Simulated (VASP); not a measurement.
# GeSe in VASP: notebook, part 2 of 3

VASP 6.6.1.

### 3 Work function, PBEsol

This run uses another cell than the first one, of 28.65 Å³/atom, 0.569 times its volume.

File INCAR:

```
SYSTEM = GeSe
ALGO = Normal
DIPOL = 0.5 0.5 0.500
EDIFF = 1E-6
ENCUT = 520
GGA = PS
IDIPOL = 3
ISIF = 2
ISMEAR = 0
KPAR = 4
LASPH = .TRUE.
LCHARG = .TRUE.
LDIPOL = .TRUE.
LREAL = .FALSE.
LVACPOTAV = .TRUE.
LVHAR = .TRUE.
LWAVE = .FALSE.
NELM = 100
PREC = Accurate
SIGMA = 0.05
```

File KPOINTS:

```
k-points
0
G
  6 2 1
  0 0 0
```

File POSCAR:

```
GeSe
1.0
    4.3800000000      0.0000000000      0.0000000000
    0.0000000000     10.7900000000      0.0000000000
    0.0000000000      0.0000000000     14.5499999994
Ge Se
12 12
Direct
    0.8940000000      0.1210000000      0.1718213058
    0.6060000000      0.6210000000      0.1718213058
    0.8940000000      0.1210000000      0.4343642612
    0.6060000000      0.6210000000      0.4343642612
    0.3940000000      0.3790000000      0.3030927835
    0.1060000000      0.8790000000      0.3030927835
    0.8940000000      0.1210000000      0.6969072165
    0.6060000000      0.6210000000      0.6969072165
    0.3940000000      0.3790000000      0.5656357388
    0.1060000000      0.8790000000      0.5656357388
    0.3940000000      0.3790000000      0.8281786942
    0.1060000000      0.8790000000      0.8281786942
    0.4970000000      0.8520000000      0.1718213058
    0.0030000000      0.3520000000      0.1718213058
    0.4970000000      0.8520000000      0.4343642612
    0.0030000000      0.3520000000      0.4343642612
    0.9970000000      0.6480000000      0.3030927835
    0.5030000000      0.1480000000      0.3030927835
    0.4970000000      0.8520000000      0.6969072165
    0.0030000000      0.3520000000      0.6969072165
    0.9970000000      0.6480000000      0.5656357388
    0.5030000000      0.1480000000      0.5656357388
    0.9970000000      0.6480000000      0.8281786942
    0.5030000000      0.1480000000      0.8281786942
```

Potentials or basis: VASP PAW PBE potentials, release 64 (Ge_d, Se).

Started as:

```bash
> cat potpaw_PBE.64/Ge_d/POTCAR potpaw_PBE.64/Se/POTCAR > POTCAR
> mpirun -np 8 vasp_std > vasp.out
```

OUTCAR:

```text
SYSTEM = GeSe
   EDIFF = 1E-6
   ENCUT = 520
   GGA = PS
   ISIF = 2
   ISMEAR = 0
   LASPH = .TRUE.
   LREAL = .FALSE.
   NELM = 100
   PREC = Accurate

 ion  position               nearest neighbor table
   1  0.894  0.121  0.172-  14 2.54  18 2.58
   2  0.606  0.621  0.172-  13 2.54  17 2.58
   3  0.894  0.121  0.434-  16 2.54  22 2.58  18 2.58
   4  0.606  0.621  0.434-  15 2.54  21 2.58  17 2.58
   5  0.394  0.379  0.303-  18 2.54  14 2.58  16 2.58
   6  0.106  0.879  0.303-  17 2.54  13 2.58  15 2.58
   7  0.894  0.121  0.697-  20 2.54  24 2.58  22 2.58
   8  0.606  0.621  0.697-  19 2.54  23 2.58  21 2.58
   9  0.394  0.379  0.566-  22 2.54  16 2.58  20 2.58
  10  0.106  0.879  0.566-  21 2.54  15 2.58  19 2.58
  11  0.394  0.379  0.828-  24 2.54  20 2.58
  12  0.106  0.879  0.828-  23 2.54  19 2.58
  13  0.497  0.852  0.172-   2 2.54   6 2.58
  14  0.003  0.352  0.172-   1 2.54   5 2.58
  15  0.497  0.852  0.434-   4 2.54  10 2.58   6 2.58
  16  0.003  0.352  0.434-   3 2.54   9 2.58   5 2.58
  17  0.997  0.648  0.303-   6 2.54   2 2.58   4 2.58
  18  0.503  0.148  0.303-   5 2.54   1 2.58   3 2.58
  19  0.497  0.852  0.697-   8 2.54  12 2.58  10 2.58
[... 233 lines left out ...]
      1     -22.5139      2.00000
      2     -22.5139      2.00000
      3     -22.5138      2.00000
      4     -22.5138      2.00000
      5     -22.4972      2.00000
      6     -22.4972      2.00000
[... 1069 lines left out ...]
    131       5.1381      0.00000
    132       5.1381      0.00000
 [bands above 132 left out]

------------------------ aborting loop because EDIFF is reached ----------------------------------------

  FORCE on cell =-STRESS in cart. coord.  units (eV):
  Direction    XX          YY          ZZ          XY          YZ          ZX
  --------------------------------------------------------------------------------------
  -------------------------------------------------------------------------------------
  Total       -9.1285600     -8.8650449     -5.6126918      0.0000000     -3.1887573      0.0000000
  in kB      -21.2693545    -20.6553698    -13.0774549      0.0000000     -7.4297381      0.0000000
  external PRESSURE =     -18.3340597 kB  Pullay stress =       0.0000000 kB

 VOLUME and BASIS-vectors are now :
 -----------------------------------------------------------------------------
  energy-cutoff  :      520.00
  volume of cell :      687.64
      direct lattice vectors                 reciprocal lattice vectors
     4.380000000  0.000000000  0.000000000     0.228310502  0.000000000  0.000000000
     0.000000000 10.790000000  0.000000000     0.000000000  0.092678406  0.000000000
     0.000000000  0.000000000 14.549999999     0.000000000  0.000000000  0.068728522

 POSITION                                       TOTAL-FORCE (eV/Angst)
 -----------------------------------------------------------------------------------
      3.91572      1.30559      2.50000         0.109056      0.667511      0.645298
      2.65428      6.70059      2.50000        -0.109056      0.667511      0.645298
      3.91572      1.30559      6.32000        -0.000891     -0.076683      0.086613
      2.65428      6.70059      6.32000         0.000891     -0.076683      0.086613
      1.72572      4.08941      4.41000        -0.141354      0.192505     -0.671522
      0.46428      9.48441      4.41000         0.141354      0.192505     -0.671522
[... 16 lines left out ...]
      4.36686      6.99192     12.05000        -0.106627      0.403702     -0.064289
      2.20314      1.59692     12.05000         0.106627      0.403702     -0.064289
 -----------------------------------------------------------------------------------
    total drift:                                0.000000     -0.000000      0.000000

  FREE ENERGIE OF THE ION-ELECTRON SYSTEM (eV)
  ---------------------------------------------------
  free  energy   TOTEN  =      -106.7115718474 eV

  energy  without entropy=     -106.7115718474  energy(sigma->0) =     -106.71157185
```

OSZICAR:

```text
N       E                     dE             d eps       ncg     rms          rms(c)
DAV:   1     0.368491309333E+04    0.36849E+04   -0.96797E+04  3160   0.323E+03
DAV:   2     0.767825101020E+03   -0.29171E+04   -0.27780E+04  2304   0.106E+03
DAV:   3     0.217087110793E+01   -0.76565E+03   -0.72809E+03  2536   0.266E+02
DAV:   4    -0.103151602772E+03   -0.10532E+03   -0.10106E+03  2736   0.103E+02
DAV:   5    -0.108792390617E+03   -0.56408E+01   -0.55619E+01  2632   0.249E+01    0.120E+01
DAV:   6    -0.106832289673E+03    0.19601E+01   -0.50580E+00  2984   0.912E+00    0.707E+00
DAV:   7    -0.106753434810E+03    0.78855E-01   -0.25946E+00  2776   0.485E+00    0.201E+00
DAV:   8    -0.106712404629E+03    0.41030E-01   -0.52366E-01  2896   0.527E+00    0.778E-01
DAV:   9    -0.106708327399E+03    0.40772E-02   -0.95674E-02  2848   0.137E+00    0.282E-01
DAV:  10    -0.106709867458E+03   -0.15401E-02   -0.88865E-03  2976   0.412E-01    0.162E-01
DAV:  11    -0.106711305561E+03   -0.14381E-02   -0.27723E-03  2920   0.136E-01    0.642E-02
DAV:  12    -0.106711326958E+03   -0.21397E-04   -0.48644E-04  2752   0.854E-02    0.285E-02
DAV:  13    -0.106711516375E+03   -0.18942E-03   -0.20352E-04  2488   0.349E-02    0.130E-02
DAV:  14    -0.106711546383E+03   -0.30008E-04   -0.29731E-05  2304   0.162E-02    0.643E-03
DAV:  15    -0.106711569279E+03   -0.22897E-04   -0.23425E-05  1944   0.985E-03    0.345E-03
DAV:  16    -0.106711571442E+03   -0.21629E-05   -0.28187E-06  1904   0.473E-03    0.130E-03
DAV:  17    -0.106711571847E+03   -0.40521E-06   -0.56739E-07  1616   0.254E-03
   1 F= -.10671157E+03 E0= -.10671157E+03  d E =-.627865E-15
```

stdout:

```text
POSCAR found type information on POSCAR GeSe
 POSCAR found :  2 types and      24 ions
 scaLAPACK will be used
 -----------------------------------------------------------------------------
|                                                                             |
[... 100 lines left out ...]
|           W    W  A    A  R    R  N    N  II  N    N   GGGG   !!!           |
|                                                                             |
|     Did not find any points to average over, which means that no vacuum     |
|     field-free region was found. Please increase the size of  your cell     |
|     in the dimension of the dipole correction to obtain accurate            |
|     workfunction values.                                                    |
|
```

It took 2.5 min on 8 MPI ranks of Intel Xeon 6975P-C (Granite Rapids), shared host; peak memory 0.6 GiB.

Results:

- Free energy: -106.7116 eV
- Largest force: 0.935 eV/Å
- Band gap on the k mesh: 0.65 eV, direct

Forces in eV/Å, atoms in the order of the input:
```
Ge   0.109  0.668  0.645
Ge  -0.109  0.668  0.645
Ge  -0.001 -0.077  0.087
Ge   0.001 -0.077  0.087
Ge  -0.141  0.193 -0.672
Ge   0.141  0.193 -0.672
Ge  -0.141 -0.193  0.672
Ge   0.141 -0.193  0.672
Ge  -0.001  0.077 -0.087
Ge   0.001  0.077 -0.087
Ge   0.109 -0.668 -0.645
Ge  -0.109 -0.668 -0.645
Se  -0.107 -0.404  0.064
Se   0.107 -0.404  0.064
Se   0.017  0.123 -0.021
Se  -0.017  0.123 -0.021
Se  -0.040 -0.357 -0.243
Se   0.040 -0.357 -0.243
Se  -0.040  0.357  0.243
Se   0.040  0.357  0.243
Se   0.017 -0.123  0.021
Se  -0.017 -0.123  0.021
Se  -0.107  0.404 -0.064
Se   0.107  0.404 -0.064
```

Caveat: the PAW data sets were made with another functional, which shifts forces and pressure a little.

(Part 2 of 3 ends here.)

A closer look at the VASP input:

The output of one of the VASP runs behind these results (GeSe, PBEsol, 6×2×1 mesh) holds a warning:

```
The minimum charge density times volume of the cell along the axis
of the dipole correction is larger 1E-1, which could mean that your
workfunction is not accurate as there is no field free region in
your cell. Please consider either increasing the size of your cell
along the dipole correction (vacuum dimension) or perhaps
increasing the precision of your calculation.
```

The vacuum is too thin. The density hasn't died away where the dipole correction puts its step in the potential, so the correction isn't reliable.

The run was repeated with 8 Å more vacuum around the slab, and nothing else changed.

The warning no longer appears.

|  | first run | second run |
| --- | --- | --- |
| gap on the k mesh (eV) | 0.65 | 0.67 |
| energy per atom, σ → 0 (eV) | -4.4463 | -4.4418 |
| largest force on an atom (eV/Å) | 0.935 | 0.986 |

With the change the energy per atom rises by 0.0045 eV and the largest force rises by 0.051 eV/Å. As far as this setting goes, the second run's values are the better ones. The other settings are as before, and weren't tested. A separate warning, that VASP found no points to average the vacuum level over, does appear in the second run's output, so the level should be checked against the potential. The second run is a new one, and none of those above.

Both runs used VASP 6.6.1, the later one in a build with local bug fixes that don't change this comparison. The second took 46 min on one core of an Intel Xeon 6975P-C, on a shared host.
